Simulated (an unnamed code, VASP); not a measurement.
**CuCl in two plane-wave programs**

Aim: how closely do two programs agree when they are given the same cell, functional and k mesh? The cell is taken from a series of runs on this material, whose earlier steps may have relaxed, scaled, displaced or heated it; both programs get it as it stands.

Program: the unnamed code. Level of theory: plane waves, with VASP 6.6.1 beside it; LDA. Results are calculated unless marked as measured.

## 1. Set-up

The structure is cubic, space group F-43m (No. 216). The conventional cell has a = 5.202 Å, b = 5.202 Å, c = 5.202 Å, α = 90.00°, β = 90.00°, γ = 90.00°. Cu has 4 Cl at 2.25 Å nearest. Nearest to Cl lie 4 Cu at 2.25 Å. Farther neighbours and most contacts between anions are not listed.

As a file:

```cif
data_structure
_symmetry_space_group_name_H-M 'P 1'
_symmetry_Int_Tables_number 1
_cell_length_a 3.6785
_cell_length_b 3.6785
_cell_length_c 3.6785
_cell_angle_alpha 60.000
_cell_angle_beta 60.000
_cell_angle_gamma 60.000
_cell_volume 35.20
loop_
_atom_site_label
_atom_site_type_symbol
_atom_site_fract_x
_atom_site_fract_y
_atom_site_fract_z
_atom_site_occupancy
Cu1 Cu 0.99150 0.99150 0.99150 1
Cl2 Cl 0.24150 0.24150 0.24150 1
```

## 2. VASP: zone-centre phonons, LDA

Second derivatives magnify differences that forces hide, and they need a tight electronic threshold.

Lines of VASP's logs that name or quote its potential files are left out.

File INCAR:

```
SYSTEM = CuCl
PREC = Accurate
ENCUT = 600
EDIFF = 1E-08
NELM = 120
ISMEAR = 0
SIGMA = 0.01
LREAL = .FALSE.
ALGO = Normal
GGA = CA
NBANDS = 15
LASPH = .TRUE.
LORBIT = 11
LWAVE = .FALSE.
LCHARG = .FALSE.
ISIF = 2
IBRION = 8
LEPSILON = .TRUE.
GGA_COMPAT = .FALSE.
EFERMI = MIDGAP
KPAR = 2
```

File POSCAR:

```
CuCl
1.0
    1.8392451304      1.0618886710      3.0034747210
   -1.8392451304      1.0618886710      3.0034747210
    0.0000000000     -2.1237773424      3.0034747208
Cu Cl
1 1
Direct
    0.9915043240      0.9915043240      0.9915043240
    0.2415043240      0.2415043240      0.2415043240
```

File KPOINTS:

```
Automatic mesh
0
Gamma
8 8 8
0 0 0
```

Potentials, in the order of the species: Cu and Cl (LDA family, release 64).

The run is started by

```console
> mpirun -np 2 vasp_std
```

Numbers of over 12 decimals in the logs are rounded to 6 here.

The log of the run:

```text
[banner, memory and clock lines left out]
running    2 mpi-ranks, on    1 nodes
 distrk:  each k-point on    1 cores,    2 groups
 distr:  one band on    1 cores,    1 groups

 POSCAR found type information on POSCAR CuCl
 POSCAR found :  2 types and       2 ions
 LDA part: xc-table for (Slater(with rela. corr.)+CA(PZ))
 , standard interpolation
 POSCAR, INCAR and KPOINTS ok, starting setup
 FFT: planning ... GRIDC
 FFT: planning ... GRID_SOFT
 FFT: planning ... GRID
 WAVECAR not read
 entering main loop
       N       E                     dE             d eps       ncg     rms          rms(c)
DAV:   1     0.120981533302E+03    0.12098E+03   -0.94971E+03   878   0.177E+03
DAV:   2     0.260923486857E+01   -0.11837E+03   -0.10777E+03   919   0.298E+02
DAV:   3    -0.781499051626E+01   -0.10424E+02   -0.10214E+02  1143   0.914E+01
DAV:   4    -0.808408719443E+01   -0.26910E+00   -0.26884E+00  1038   0.139E+01
DAV:   5    -0.809450666813E+01   -0.10419E-01   -0.10418E-01  1234   0.310E+00    0.657E+00
DAV:   6    -0.794388252148E+01    0.15062E+00   -0.23401E+00   996   0.471E+01    0.397E+00
DAV:   7    -0.781220515648E+01    0.13168E+00   -0.67043E-01   975   0.265E+01    0.217E+00
DAV:   8    -0.780590721784E+01    0.62979E-02   -0.18397E-02  1182   0.130E+00    0.643E-01
DAV:   9    -0.780405577137E+01    0.18514E-02   -0.50963E-03  1117   0.235E+00    0.430E-02
DAV:  10    -0.780409267546E+01   -0.36904E-04   -0.54544E-04  1271   0.316E-01    0.260E-02
DAV:  11    -0.780409870485E+01   -0.60294E-05   -0.40089E-05  1368   0.116E-01    0.138E-02
DAV:  12    -0.780409602514E+01    0.26797E-05   -0.50355E-06  1347   0.286E-02    0.924E-03
DAV:  13    -0.780409552335E+01    0.50179E-06   -0.17138E-06  1368   0.340E-02    0.244E-03
DAV:  14    -0.780409551653E+01    0.68176E-08   -0.25033E-07  1417   0.810E-03    0.188E-04
DAV:  15    -0.780409551775E+01   -0.12192E-08   -0.94158E-09   683   0.972E-04
   1 F= -.78040955E+01 E0= -.78040955E+01  d E =0.000000E+00
 Linear response reoptimize wavefunctions to high precision
DAV:   1    -0.780409551725E+01    0.50272E-09   -0.50756E-09  1098   0.225E-03
DAV:   2    -0.780409551729E+01   -0.46384E-10   -0.49774E-10   596   0.172E-04
 Linear response G [H, r] |phi>, progress :
  Direction:   1
       N       E                     dE             d eps       ncg     rms
RMM:   1    -0.492810640905E+02   -0.49281E+02   -0.15299E+01  1257   0.292E+02
RMM:   2    -0.491021338391E+02    0.17893E+00   -0.97305E+00  1403   0.571E+01
RMM:   3    -0.512377239627E+02   -0.21356E+01   -0.78735E+00  1534   0.208E+01
[... 5 lines left out ...]
RMM:   9    -0.514312508558E+02   -0.11644E-04    0.12523E-05  1589   0.180E-02
RMM:  10    -0.514312520990E+02   -0.12432E-05    0.21410E-05  1590   0.632E-03
RMM:  11    -0.514312529583E+02   -0.85927E-06    0.15504E-05  1543   0.248E-03
RMM:  12    -0.514312542606E+02   -0.13023E-05    0.29502E-06  1454   0.110E-03
RMM:  13    -0.514312543656E+02   -0.10495E-06    0.19592E-06  1320   0.668E-04
RMM:  14    -0.514312545642E+02   -0.19863E-06   -0.16928E-08  1167   0.536E-04
RMM:  15    -0.514312546549E+02   -0.90645E-07   -0.92429E-07  1013   0.518E-04
RMM:  16    -0.514312546134E+02    0.41509E-07   -0.50617E-07   962   0.489E-04
RMM:  17    -0.514312546473E+02   -0.33969E-07   -0.84791E-07   931   0.514E-04
 Linear response G [H, r] |phi>, progress :
  Direction:   2
       N       E                     dE             d eps       ncg     rms
RMM:   1    -0.531449434810E+02   -0.53145E+02   -0.25361E+01  1232   0.288E+02
RMM:   2    -0.526884932076E+02    0.45645E+00   -0.11082E+01  1432   0.589E+01
RMM:   3    -0.548301674581E+02   -0.21417E+01   -0.82042E+00  1562   0.225E+01
RMM:   4    -0.550467351442E+02   -0.21657E+00   -0.61770E-01  1586   0.601E+00
RMM:   5    -0.550648432811E+02   -0.18108E-01   -0.35727E-02  1602   0.159E+00
RMM:   6    -0.550666852262E+02   -0.18419E-02   -0.44287E-03  1590   0.484E-01
RMM:   7    -0.550668226430E+02   -0.13742E-03   -0.31644E-04  1592   0.158E-01
RMM:   8    -0.550668726420E+02   -0.49999E-04   -0.17624E-04  1590   0.513E-02
RMM:   9    -0.550668536367E+02    0.19005E-04    0.80899E-05  1610   0.164E-02
RMM:  10    -0.550668646948E+02   -0.11058E-04   -0.22186E-05  1608   0.585E-03
RMM:  11    -0.550668611388E+02    0.35560E-05    0.14498E-05  1622   0.224E-03
RMM:  12    -0.550668637343E+02   -0.25955E-05   -0.11362E-05  1494   0.104E-03
RMM:  13    -0.550668624982E+02    0.12361E-05    0.10239E-06  1381   0.609E-04
RMM:  14    -0.550668627220E+02   -0.22380E-06   -0.12181E-06  1222   0.505E-04
[...]
Direction:   2
       N       E                     dE             d eps       ncg     rms          rms(c)
RMM:   1    -0.235840659689E+00   -0.23584E+00   -0.52135E-01  1065   0.230E+01
RMM:   2    -0.512421100200E+00   -0.27658E+00    0.10575E-01  1456   0.318E+00
RMM:   3    -0.536594262286E+00   -0.24173E-01   -0.62008E-03  1533   0.134E+00
[...]
RMM:  13    -0.507288158720E+00   -0.18182E-06   -0.80114E-09  7341   0.132E-04    0.426E-06
 change of polarisation eV/A/(eV/A) component  1 :     0.983    -0.010     0.014
 dielectric tensor                  component  1 :     6.054    -0.050     0.071
 Linear response to external field, progress :
  Direction:   2
       N       E                     dE             d eps       ncg     rms          rms(c)
RMM:   1    -0.228788253950E+00   -0.22879E+00   -0.51092E-01  5454   0.220E+01
RMM:   2    -0.500253664472E+00   -0.27147E+00    0.89338E-02  7525   0.302E+00    0.951E-01
RMM:   3    -0.498118923612E+00    0.21347E-02   -0.16954E-03  7364   0.150E+00    0.522E-01
RMM:   4    -0.503614313658E+00   -0.54954E-02   -0.17955E-02  7711   0.105E+00    0.139E-01
RMM:   5    -0.506263989720E+00   -0.26497E-02   -0.19092E-03  7768   0.380E-01    0.603E-02
RMM:   6    -0.507009660171E+00   -0.74567E-03   -0.44518E-04  7324   0.195E-01    0.162E-02
RMM:   7    -0.507170348062E+00   -0.16069E-03   -0.10165E-04  8610   0.899E-02    0.115E-02
RMM:   8    -0.507280187990E+00   -0.10984E-03   -0.19625E-05  8041   0.266E-02    0.230E-03
RMM:   9    -0.507289669087E+00   -0.94811E-05   -0.45671E-06  8036   0.927E-03    0.991E-04
RMM:  10    -0.507283399729E+00    0.62694E-05   -0.57276E-07  8268   0.324E-03    0.121E-04
RMM:  11    -0.507287508658E+00   -0.41089E-05   -0.35407E-07  8358   0.113E-03    0.775E-05
RMM:  12    -0.507286933313E+00    0.57535E-06    0.31553E-07  7946   0.420E-04    0.281E-05
RMM:  13    -0.507287040570E+00   -0.10726E-06    0.80417E-08  7339   0.176E-04    0.498E-06
 change of polarisation eV/A/(eV/A) component  2 :    -0.034     0.983     0.000
 dielectric tensor                  component  2 :    -0.175     6.054     0.000
 Linear response to external field, progress :
  Direction:   3
       N       E                     dE             d eps       ncg     rms          rms(c)
RMM:   1    -0.240685180944E+00   -0.24069E+00   -0.62969E-01  2361   0.219E+01
RMM:   2    -0.498238846780E+00   -0.25755E+00    0.10991E-01  3290   0.299E+00    0.951E-01
RMM:   3    -0.497982806898E+00    0.25604E-03    0.10997E-04  3183   0.149E+00    0.520E-01
RMM:   4    -0.503439673020E+00   -0.54569E-02   -0.16689E-02  3303   0.104E+00    0.140E-01
RMM:   5    -0.506338425017E+00   -0.28988E-02   -0.28269E-03  3173   0.403E-01    0.565E-02
RMM:   6    -0.506794945020E+00   -0.45652E-03    0.14435E-03  3127   0.225E-01    0.201E-02
RMM:   7    -0.507150617041E+00   -0.35567E-03   -0.18790E-04  3614   0.106E-01    0.115E-02
RMM:   8    -0.507298701066E+00   -0.14808E-03   -0.71728E-05  3424   0.304E-02    0.269E-03
RMM:   9    -0.507278956108E+00    0.19745E-04    0.54603E-05  3362   0.123E-02    0.884E-04
RMM:  10    -0.507286042766E+00   -0.70867E-05   -0.35658E-06  3516   0.484E-03    0.253E-04
RMM:  11    -0.507285729422E+00    0.31334E-06    0.33971E-06  3516   0.175E-03    0.113E-04
RMM:  12    -0.507286383161E+00   -0.65374E-06   -0.12835E-06  3540   0.619E-04    0.358E-05
RMM:  13    -0.507286310445E+00    0.72716E-07    0.10417E-06  3225   0.265E-04    0.469E-06
 change of polarisation eV/A/(eV/A) component  3 :    -0.060    -0.156     0.983
 dielectric tensor                  component  3 :    -0.311    -0.803     6.054
 Linear response DOF=           2
 Linear response progress:
  Degree of freedom:   1/  2
       N       E                     dE             d eps       ncg     rms          rms(c)
RMM:   1    -0.246756522997E+00   -0.24676E+00   -0.17498E-01  6058   0.779E+00
RMM:   2    -0.246815573193E+00   -0.59050E-04   -0.10268E-02  6512   0.129E+00    0.700E-02
RMM:   3    -0.247320819226E+00   -0.50525E-03   -0.16673E-03  7352   0.316E-01    0.459E-02
RMM:   4    -0.247616811176E+00   -0.29599E-03   -0.84530E-05  7741   0.759E-02    0.747E-03
RMM:   5    -0.247683580222E+00   -0.66769E-04   -0.71676E-06  7856   0.218E-02    0.211E-03
RMM:   6    -0.247679070256E+00    0.45100E-05   -0.96080E-07  7744   0.671E-03    0.618E-04
RMM:   7    -0.247681600142E+00   -0.25299E-05   -0.12689E-07  7876   0.213E-03    0.330E-04
RMM:   8    -0.247681148061E+00    0.45208E-06   -0.76490E-09  7710   0.787E-04    0.133E-04
RMM:   9    -0.247680750072E+00    0.39799E-06   -0.98513E-09  7646   0.361E-04    0.161E-05
RMM:  10    -0.247680788214E+00   -0.38142E-07   -0.40685E-09  7900   0.140E-04    0.144E-05
RMM:  11    -0.247680721544E+00    0.66671E-07   -0.99440E-09  7944   0.582E-05    0.249E-06
RMM:  12    -0.247680723103E+00   -0.15596E-08   -0.69717E-09  8106   0.329E-05    0.194E-06
 first order change of Fermi-energy   0.43627E-03
 force on displaced ion       1 direction 1 :  -3.153  -0.000  -0.000
 Born effective charge ion    1 direction 1 :   1.055  -0.000  -0.000
 Linear response progress:
  Degree of freedom:   2/  2
       N       E                     dE             d eps       ncg     rms          rms(c)
RMM:   1    -0.186523893848E+00   -0.18652E+00    0.39362E-02 10891   0.394E+00
RMM:   2    -0.182435014045E+00    0.40889E-02   -0.12947E-02  7326   0.132E+00    0.111E-01
RMM:   3    -0.183172153380E+00   -0.73714E-03   -0.26503E-03  7886   0.411E-01    0.487E-02
RMM:   4    -0.183495658224E+00   -0.32350E-03   -0.16107E-04  8071   0.111E-01    0.170E-02
RMM:   5    -0.183670532791E+00   -0.17487E-03   -0.17614E-05  7988   0.369E-02    0.682E-03
RMM:   6    -0.183639708584E+00    0.30824E-04   -0.20335E-06  8059   0.110E-02    0.304E-03
RMM:   7    -0.183650918426E+00   -0.11210E-04   -0.57914E-08  8228   0.372E-03    0.522E-04
RMM:   8    -0.183655555728E+00   -0.46373E-05   -0.14259E-07  8051   0.127E-03    0.421E-04
RMM:   9    -0.183656830374E+00   -0.12746E-05   -0.80441E-08  7657   0.532E-04    0.135E-04
RMM:  10    -0.183656909668E+00   -0.79294E-07   -0.31688E-08  8251   0.223E-04    0.878E-05
RMM:  11    -0.183655865528E+00    0.10441E-05    0.15312E-08  7998   0.165E-04    0.747E-05
RMM:  12    -0.183655965987E+00   -0.10046E-06   -0.55945E-09  8302   0.592E-05    0.242E-05
RMM:  13    -0.183656114776E+00   -0.14879E-06   -0.66450E-09  8022   0.370E-05    0.904E-06
RMM:  14    -0.183656143455E+00   -0.28679E-07   -0.43702E-09  8508   0.259E-05    0.167E-06
RMM:  15    -0.183656142017E+00    0.14374E-08   -0.30418E-09  7752   0.213E-05    0.272E-07
 first order change of Fermi-energy  -0.19197E-03
 force on displaced ion       2 direction 1 :  -3.159  -0.002  -0.001
 Born effective charge ion    2 direction 1 :  -1.066   0.000   0.000
 Born effective charges drift removed
 Linear response finished
```

Parts of OUTCAR (step 2):

```text
ion  position               nearest neighbor table
   1  0.992  0.992  0.992-   2 2.25   2 2.25   2 2.25   2 2.25
   2  0.242  0.242  0.242-   1 2.25   1 2.25   1 2.25   1 2.25

  LATTYP: Found a face centered cubic cell.
 ALAT       =     5.2021708159

 Subroutine GETGRP returns: Found 24 space group operations
 (whereof  6 operations were pure point group operations)

The static configuration has the point symmetry C_3v.
 The point group associated with its full space group is T_d .

 Found     29 irreducible k-points:

   k-points           NKPTS =     29   k-points in BZ     NKDIM =     29   number of bands    NBANDS=     15

   dimension x,y,z NGX =    30 NGY =   30 NGZ =   30
   dimension x,y,z NGXF=    60 NGYF=   60 NGZF=   60

   ENCUT  =  600.0 eV  44.10 Ry    6.64 a.u.   7.35  7.35  7.35*2*pi/ulx,y,z

   NELECT =      18.0000    total number of electrons

 k-points in reciprocal lattice and weights: Automatic mesh
   0.00000000  0.00000000  0.00000000       0.002
   0.12500000  0.00000000  0.00000000       0.016
   0.25000000  0.00000000  0.00000000       0.016
   0.37500000  0.00000000 -0.00000000       0.016
   0.50000000  0.00000000  0.00000000       0.008
   0.12500000  0.12500000  0.00000000       0.012
   0.25000000  0.12500000  0.00000000       0.047
   0.37500000  0.12500000 -0.00000000       0.047
   0.50000000  0.12500000  0.00000000       0.047
[...]
-0.37500000  0.50000000  0.12500000       0.023
  -0.25000000  0.50000000  0.25000000       0.012

 average (electrostatic) potential at core
       1 -66.2028       2 -96.2802

  Total        0.1303690      0.1303690      0.1303690      0.0000000      0.0000000      0.0000000
  in kB        5.9345959      5.9345959      5.9345959      0.0000000      0.0000000      0.0000000
  external PRESSURE =       5.9345959 kB  Pullay stress =       0.0000000 kB

  energy-cutoff  :      600.00
  volume of cell :       35.20
      direct lattice vectors                 reciprocal lattice vectors
     1.839245130  1.061888671  3.003474721     0.271850659  0.156953051  0.110982567
    -1.839245130  1.061888671  3.003474721    -0.271850659  0.156953051  0.110982567
     0.000000000 -2.123777342  3.003474721     0.000000000 -0.313906102  0.110982567

 POSITION                                       TOTAL-FORCE (eV/Angst)
 -----------------------------------------------------------------------------------
      0.00000     -0.00000      8.93387        -0.000000      0.000000      0.000000
      0.00000     -0.00000      2.17606         0.000000     -0.000000     -0.000000
 -----------------------------------------------------------------------------------
    total drift:                               -0.000000      0.000000      0.000008

 MACROSCOPIC STATIC DIELECTRIC TENSOR (including local field effects in DFT)
 ------------------------------------------------------
           6.053621    -0.000000     0.000000
           0.000000     6.053621     0.000000
           0.000000     0.000000     6.053621
 ------------------------------------------------------

 PIEZOELECTRIC TENSOR (including local field effects)  for field in x, y, z        (C/m^2)
          XX          YY          ZZ          XY          YZ          ZX
  --------------------------------------------------------------------------------
  x     0.00000     0.00000    -0.00000     0.28986    -0.00000     0.20496
  y     0.28986    -0.28986     0.00000     0.00000     0.20496    -0.00000
  z     0.20496     0.20496    -0.40992    -0.00000     0.00000    -0.00000

 BORN EFFECTIVE CHARGES (including local field effects) (in |e|, cummulative output)
 ---------------------------------------------------------------------------------
 ion    1
    1     1.06099     0.00000     0.00000
    2     0.00000     1.06099     0.00000
    3     0.00000     0.00000     1.06099
 ion    2
    1    -1.06099     0.00000     0.00000
    2     0.00000    -1.06099    -0.00000
    3     0.00000    -0.00000    -1.06099

 Eigenvectors and eigenvalues of the dynamical matrix
 ----------------------------------------------------

   1 f  =    5.822597 THz    36.584459 2PiTHz  194.220946 cm-1    24.080317 meV
             X         Y         Z           dx          dy          dz
      0.000000 -0.000000  8.933875     0.000000   -0.274683   -0.531234
      0.000000 -0.000000  2.176056    -0.000000    0.368111    0.711923

   2 f  =    5.822597 THz    36.584459 2PiTHz  194.220946 cm-1    24.080317 meV
             X         Y         Z           dx          dy          dz
      0.000000 -0.000000  8.933875     0.598047    0.000000   -0.000000
      0.000000 -0.000000  2.176056    -0.801461   -0.000000   -0.000000

   3 f  =    5.822597 THz    36.584459 2PiTHz  194.220946 cm-1    24.080317 meV
             X         Y         Z           dx          dy          dz
      0.000000 -0.000000  8.933875    -0.000000    0.531234   -0.274683
      0.000000 -0.000000  2.176056     0.000000   -0.711923    0.368111

   4 f/i=    0.002762 THz     0.017355 2PiTHz    0.092135 cm-1     0.011423 meV
             X         Y         Z           dx          dy          dz
      0.000000 -0.000000  8.933875     0.005783    0.210698   -0.773248
      0.000000 -0.000000  2.176056     0.004315    0.157222   -0.576994

   5 f/i=    0.002762 THz     0.017355 2PiTHz    0.092135 cm-1     0.011423 meV
             X         Y         Z           dx          dy          dz
      0.000000 -0.000000  8.933875     0.798630    0.063181    0.023188
      0.000000 -0.000000  2.176056     0.595934    0.047145    0.017303

   6 f/i=    0.002762 THz     0.017355 2PiTHz    0.092135 cm-1     0.011423 meV
             X         Y         Z           dx          dy          dz
      0.000000 -0.000000  8.933875    -0.067053    0.770684    0.209498
      0.000000 -0.000000  2.176056    -0.050035    0.575081    0.156326

 MACROSCOPIC STATIC DIELECTRIC TENSOR IONIC CONTRIBUTION
 ------------------------------------------------------
           1.833887    -0.000000     0.000000
          -0.000000     1.833887     0.000000
           0.000000     0.000000     1.833887
 ------------------------------------------------------

 ELASTIC MODULI CONTR FROM IONIC RELAXATION (kBar)
 Direction    XX          YY          ZZ          XY          YZ          ZX
 --------------------------------------------------------------------------------
 XX        -411.3144    137.1048    274.2096      0.0000   -193.8955      0.0000
 YY         137.1048   -411.3144    274.2096     -0.0000    193.8955     -0.0000
 ZZ         274.2096    274.2096   -548.4192      0.0000      0.0000      0.0000
 XY           0.0000     -0.0000      0.0000   -274.2096      0.0000   -193.8955
 YZ        -193.8955    193.8955      0.0000      0.0000   -137.1048      0.0000
 ZX           0.0000     -0.0000      0.0000   -193.8955      0.0000   -137.1048
 --------------------------------------------------------------------------------

 PIEZOELECTRIC TENSOR IONIC CONTR  for field in x, y, z        (C/m^2)
          XX          YY          ZZ          XY          YZ          ZX
  --------------------------------------------------------------------------------
  x     0.00000    -0.00000     0.00000    -0.66727     0.00000    -0.47183
  y    -0.66727     0.66727    -0.00000     0.00000    -0.47183     0.00000
  z    -0.47183    -0.47183     0.94366    -0.00000    -0.00000    -0.00000
```

This run has no spin polarisation, so a moment on Cu, if there is one, isn't seen. With a direct gap this small, the dielectric response converges slowly with the mesh, so tensor and charges are uncertain; a mesh that holds the point of the least gap tends to give too large a tensor.

## Rerun: too coarse a k mesh for the dielectric tensor

The dielectric tensor of VASP's phonon run in step 2 comes from a 8×8×8 mesh. It converges far more slowly with the k mesh than the energy does, because the transitions with the least energy weigh most and often lie in a small part of the zone. VASP doesn't warn of that, so only denser meshes can show it.

The rerun has a denser mesh (without the modes, to save time). Changes to INCAR:

```diff
-IBRION = 8
-KPAR = 2
+KPAR = 1
```

KPOINTS:

```
Automatic mesh
0
Gamma
24 24 24
0 0 0
```

VASP rounds the bands to 16 for these ranks. The runs of the test:

| run | k mesh | ε∞ xx | Born charge xx of the first Cu (e) | Born charge xx of the first Cl (e) |
| --- | --- | --- | --- | --- |
| first run | 8×8×8 | 6.054 | 1.061 | -1.061 |
| the same again | 8×8×8 | 6.054 | 1.061 | -1.061 |
| test | 12×12×12 | 5.580 | 1.016 | -1.016 |
| test | 16×16×16 | 5.504 | 1.011 | -1.011 |
| rerun | 24×24×24 | 5.485 | 1.009 | -1.009 |

The last step of the series changes these results by at most 0.019 in ε∞ and 0.002 e, which is about how well the rerun is converged in this setting. The first run was on 2 MPI ranks of Intel Xeon Platinum 8559C (Emerald Rapids), shared host. The new runs used another build of VASP 6.6.1, on 8 MPI ranks of AMD EPYC (Zen 3) in a virtual machine, shared host.

ε∞ xx goes from 6.054 to 5.485 (-9.4 %), the Born charge xx of the first Cu goes from 1.061 to 1.009 e (-4.9 %) and the Born charge xx of the first Cl goes from -1.061 to -1.009 e (-4.9 %). The new values replace the first ones. The other numbers above are still those of the first settings.

(Part 1 of 2 ends here.)

[Lines on the potential files, build, host, timing and source positions are cut from VASP's logs without a mark.]

[Logs are printed without paths, hosts, clocks, repeated set-up lines and the standing remarks that a program may print on its own settings, such as how far it seeks lower states.]

[Hosts, paths, dates, database ids (printed as entryN), source tags and the programs' standing remarks are cut or masked in the printed files.]

[VASP runs that did not converge can be left out without a line of their own.]
